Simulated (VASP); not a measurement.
# LiSm3 (Pm-3m) in VASP: single point with PBE

Aim: the single point of LiSm3 with PBE.

All numbers are computed with VASP 6.6.1; they aren't measurements. Logs are shortened: lines on timing, memory, paths and dates and some standing lists are left out, and cuts for length are marked.

## (1) The cell of the first run

It takes space group Pm-3m (No. 221, cubic). The conventional cell has a = 4.893 Å, b = 4.893 Å, c = 4.893 Å, α = 90.00°, β = 90.00°, γ = 90.00°. Sm (site symmetry 4/mmm) has 8 Sm at 3.46 Å and 4 Li at 3.46 Å within 4.5 Å. Within 4.5 Å of Li (site symmetry m-3m) lie 12 Sm at 3.46 Å.

## (2) Single point, PBE, collinear spin, ferromagnetic start

INCAR

```
ALGO = Normal
EDIFF = 1E-6
ENCUT = 520
GGA = PE
ISIF = 2
ISMEAR = -1
ISPIN = 2
LASPH = True
LCHARG = False
LMAXMIX = 6
LORBIT = 11
LREAL = False
LWAVE = False
MAGMOM = 5 5 5 0
NBANDS = 38
NELM = 150
PREC = Accurate
SIGMA = 0.05
```

KPOINTS

```
k-points
0
Gamma
  6 6 6
```

POSCAR

```
LiSm3
1.0
    4.8930762283      0.0000000000      0.0000000000
    0.0000000000      4.8930762283      0.0000000000
    0.0000000000      0.0000000000      4.8930762283
Sm Li
3 1
Direct
    0.5000000000      0.5000000000      0.0000000000
    0.5000000000      0.0000000000      0.5000000000
    0.0000000000      0.5000000000      0.5000000000
    0.0000000000      0.0000000000      0.0000000000
```

Potentials or basis: VASP PAW PBE potentials, release 64 (Sm, Li_sv).

Run with:

```sh
> cat potpaw_PBE.64/Sm/POTCAR potpaw_PBE.64/Li_sv/POTCAR > POTCAR
> mpirun -np 1 vasp_std > vasp.out
```

OUTCAR:

```text
EDIFF = 1E-6
   ENCUT = 520
   GGA = PE
   ISIF = 2
   ISMEAR = -1
   ISPIN = 2
   LASPH = True
   LORBIT = 11
   LREAL = False
   NELM = 150
   PREC = Accurate

 ion  position               nearest neighbor table
   1  0.500  0.500  0.000-   2 3.46   3 3.46   2 3.46   3 3.46   2 3.46   2 3.46   3 3.46   3 3.46

   2  0.500  0.000  0.500-   1 3.46   3 3.46   1 3.46   1 3.46   3 3.46   1 3.46   3 3.46   3 3.46

   3  0.000  0.500  0.500-   1 3.46   2 3.46   1 3.46   2 3.46   1 3.46   2 3.46   1 3.46   2 3.46

   4  0.000  0.000  0.000-

  LATTYP: Found a simple cubic cell.
 ALAT       =     4.8930762283

  Lattice vectors:

 A1 = (   4.8930762283,   0.0000000000,   0.0000000000)
 A2 = (   0.0000000000,   4.8930762283,   0.0000000000)
 A3 = (   0.0000000000,   0.0000000000,   4.8930762283)

Analysis of symmetry for initial positions (statically):
=====================================================================
 Subroutine PRICEL returns:
 Original cell was already a primitive cell.

 Routine SETGRP: Setting up the symmetry group for a
 simple cubic supercell.

 Subroutine GETGRP returns: Found 48 space group operations
 (whereof 48 operations were pure point group operations)
 out of a pool of 48 trial point group operations.

The static configuration has the point symmetry O_h .

Analysis of symmetry for dynamics (positions and initial velocities):
=====================================================================
 Subroutine PRICEL returns:
 Original cell was already a primitive cell.

 Routine SETGRP: Setting up the symmetry group for a
 simple cubic supercell.

 Subroutine GETGRP returns: Found 48 space group operations
 (whereof 48 operations were pure point group operations)
 out of a pool of 48 trial point group operations.

The dynamic configuration has the point symmetry O_h .

Analysis of structural, dynamic, and magnetic symmetry:
=====================================================================
 Subroutine PRICEL returns:
 Original cell was already a primitive cell.

 Routine SETGRP: Setting up the symmetry group for a
 simple cubic supercell.

 Subroutine GETGRP returns: Found 48 space group operations
 (whereof 48 operations were pure point group operations)
 out of a pool of 48 trial point group operations.

The overall configuration has the point symmetry O_h .

 Subroutine INISYM returns: Found 48 space group operations
 (whereof 48 operations are pure point group operations),
[... 122 lines left out ...]
   AEXX    =    0.0000 exact exchange contribution
   IVDW    =     0    specifies the selected vdW correction
   LEPSILON=     F    determine dielectric tensor
   LRPA    =     F    only Hartree local field effects (RPA)
 spin polarized calculation
  energy-cutoff  :      520.00
  volume of cell :      117.15
 maximum number of plane-waves:      3184
   NGX = 19   NGY = 19   NGZ = 19

 number of electron      51.0000015 magnetization      20.0171222

 Free energy of the ion-electron system (eV)
  ---------------------------------------------------
  ext. energy  EPLUGINS =         0.00000000
  ---------------------------------------------------
  free energy    TOTEN  =       -29.42138207 eV

  energy without entropy =      -29.28888978  energy(sigma->0) =      -29.35513593

 E-fermi :   2.7699     XC(G=0):  -9.4754

 val. band max:        2.7651379672   @ k =   0.5000   0.3333   0.0000
 cond. band min:       2.7776883207   @ k =   0.3333   0.3333   0.0000
 fundamental gap:      0.0125503535
 Fermi energy:         2.7698568355

 spin component 1

 k-point     1 :       0.0000    0.0000    0.0000
  band No.  band energies     occupation
      1     -42.9840      1.00000
      2     -37.2661      1.00000
      3     -37.0859      1.00000
      4     -37.0859      1.00000
      5     -17.3464      1.00000
      6     -17.3464      1.00000
[... 789 lines left out ...]
     36       2.8648      0.13025
     37       2.8649      0.13001
 Fermi energy:         2.7698568355

 spin component 2

 k-point     1 :       0.0000    0.0000    0.0000
  band No.  band energies     occupation
      1     -42.9678      1.00000
      2     -34.5565      1.00000
      3     -34.3484      1.00000
      4     -34.3484      1.00000
      5     -15.3157      1.00000
      6     -15.3157      1.00000
[... 789 lines left out ...]
     36       6.6780      0.00000
     37       6.6780      0.00000
 [bands above 37 left out]

------------------------ aborting loop because EDIFF is reached ----------------------------------------

  FORCE on cell =-STRESS in cart. coord.  units (eV):
  Direction    XX          YY          ZZ          XY          YZ          ZX
  --------------------------------------------------------------------------------------
  -------------------------------------------------------------------------------------
  Total        2.2512014      2.2512014      2.2512014     -0.0000000     -0.0000000      0.0000000
  in kB       30.7878237     30.7878237     30.7878237     -0.0000000     -0.0000000      0.0000000
  external PRESSURE =      30.7878237 kB  Pullay stress =       0.0000000 kB

 VOLUME and BASIS-vectors are now :
 -----------------------------------------------------------------------------
  energy-cutoff  :      520.00
  volume of cell :      117.15
      direct lattice vectors                 reciprocal lattice vectors
     4.893076228  0.000000000  0.000000000     0.204370411  0.000000000  0.000000000
     0.000000000  4.893076228  0.000000000     0.000000000  0.204370411  0.000000000
     0.000000000  0.000000000  4.893076228     0.000000000  0.000000000  0.204370411

 POSITION                                       TOTAL-FORCE (eV/Angst)
 -----------------------------------------------------------------------------------
      2.44654      2.44654      0.00000         0.000000      0.000000      0.000000
      2.44654      0.00000      2.44654         0.000000      0.000000      0.000000
      0.00000      2.44654      2.44654         0.000000      0.000000      0.000000
      0.00000      0.00000      0.00000         0.000000      0.000000      0.000000
 -----------------------------------------------------------------------------------
    total drift:                                0.000000      0.000000      0.000000

  FREE ENERGIE OF THE ION-ELECTRON SYSTEM (eV)
  ---------------------------------------------------
  free  energy   TOTEN  =       -29.4213820717 eV

  energy  without entropy=      -29.2888897794  energy(sigma->0) =      -29.35513593

 total charge

# of ion       s       p       d       f       tot
--------------------------------------------------
    1        2.078   5.606   0.504   5.508  13.696
    2        2.078   5.606   0.504   5.508  13.696
    3        2.078   5.606   0.504   5.508  13.696
    4        2.046   0.048   0.000   0.000   2.094
--------------------------------------------------
tot          8.281  16.866   1.512  16.525  43.184

 magnetization (x)

# of ion       s       p       d       f       tot
--------------------------------------------------
    1        0.005  -0.065   0.306   5.501   5.746
    2        0.005  -0.065   0.306   5.501   5.746
    3        0.005  -0.065   0.306   5.501   5.746
    4       -0.003   0.016   0.000   0.000   0.013
--------------------------------------------------
tot          0.011  -0.179   0.918  16.502  17.253
```

stdout:

```text
POSCAR found type information on POSCAR SmLi
 POSCAR found :  2 types and       4 ions
 scaLAPACK will be used
 LDA part: xc-table for (Slater+PW92), standard interpolation
 POSCAR, INCAR and KPOINTS ok, starting setup
 FFT: planning ... GRIDC
[... 17 lines left out ...]
|     is unoccupied at all k-points. It is always recommended to include      |
|     a few unoccupied bands to accelerate the convergence of                 |
|     molecular-dynamics runs (even for insulators or semiconductors),        |
|     since the presence of unoccupied bands improves wavefunction            |
|     prediction and helps to suppress 'band-crossings'.                      |
|                                                                             |
 -----------------------------------------------------------------------------
```

Wall time 6 min (1 thread of Intel Xeon 6975P-C (Granite Rapids), shared host); peak memory 0.34 GiB.

Results:

```yaml
Free_energy: -29.4214 eV
Net_moment: 20.02 μB per cell
Site_moments: Sm +5.75; Li +0.01 μB
Valence_electrons_inside_the_program's_atomic_spheres: Sm 13.70; Li 2.09
```

Levels at points of the mesh, in eV from the Fermi level:
Spin up:
```csv
k point,band 31,band 32,band 33,band 34,band 35,band 36,band 37,band 38
"(0.00, 0.00, 0.00)",-0.22,-0.22,-0.22,-0.15,-0.15,-0.15,0.04,0.04
"(0.50, 0.00, 0.00)",-0.30,-0.28,-0.25,-0.09,-0.08,-0.08,0.07,0.35
"(0.50, 0.50, 0.00)",-0.22,-0.22,-0.22,-0.21,-0.04,0.05,0.05,0.09
"(0.50, 0.50, 0.50)",-0.21,-0.21,-0.10,-0.10,-0.10,0.09,0.10,0.10
```
Spin down:
```
           k point  band 14  band 15  band 16  band 17  band 18  band 19
(0.00, 0.00, 0.00)    -3.19    -1.50     0.18     0.18     0.73     0.73
(0.50, 0.00, 0.00)    -1.55    -1.02    -0.25     1.08     1.08     1.15
(0.50, 0.50, 0.00)    -0.23    -0.23    -0.12     0.55     0.95     1.53
(0.50, 0.50, 0.50)    -1.28    -0.05    -0.05    -0.05     1.82     1.82
```

Caveat: the cutoff is under 1.25 times the usual one of these potentials, so pressure, stress and relaxed cells hold a basis-set (Pulay) error; the magnetic or orbital state may not be the lowest; the highest band isn't always empty, so the run may have too few bands; spin-orbit coupling is left out, which moves the levels of the heavy elements; semilocal functionals describe open f shells poorly, which spoils levels, moments and volumes.

Follow-up:

There is a warning in the output of the VASP run above:

```
Your highest band is occupied at some k-points! Unless you are
performing a calculation for an insulator or semiconductor, without
unoccupied bands, you have included TOO FEW BANDS!! Please increase
the parameter NBANDS in file INCAR to ensure that the highest band
is unoccupied at all k-points. It is always recommended to include
a few unoccupied bands to accelerate the convergence of
molecular-dynamics runs (even for insulators or semiconductors),
since the presence of unoccupied bands improves wavefunction
prediction and helps to suppress 'band-crossings'.
```

With 38 bands the highest one wasn't always empty. A run without an empty band can't tell whether further states should be occupied, and if they should, its results are off.

The run was repeated with this line in the INCAR, and nothing else changed:

```
NBANDS = 54
```

The warning no longer appears.

|  | first run | second run |
| --- | --- | --- |
| energy per atom, σ → 0 (eV) | -7.3388 | -7.3385 |
| pressure (GPa) | 3.08 | 3.11 |
| size of the cell's net moment (μB) | 20.02 | 20.03 |

Here the values hardly move, which could only be known by checking.

Both runs used VASP 6.6.1, the later one in a build with local bug fixes. The second took 9.7 min on one core of an Intel Xeon Platinum 8375C, on a shared host.
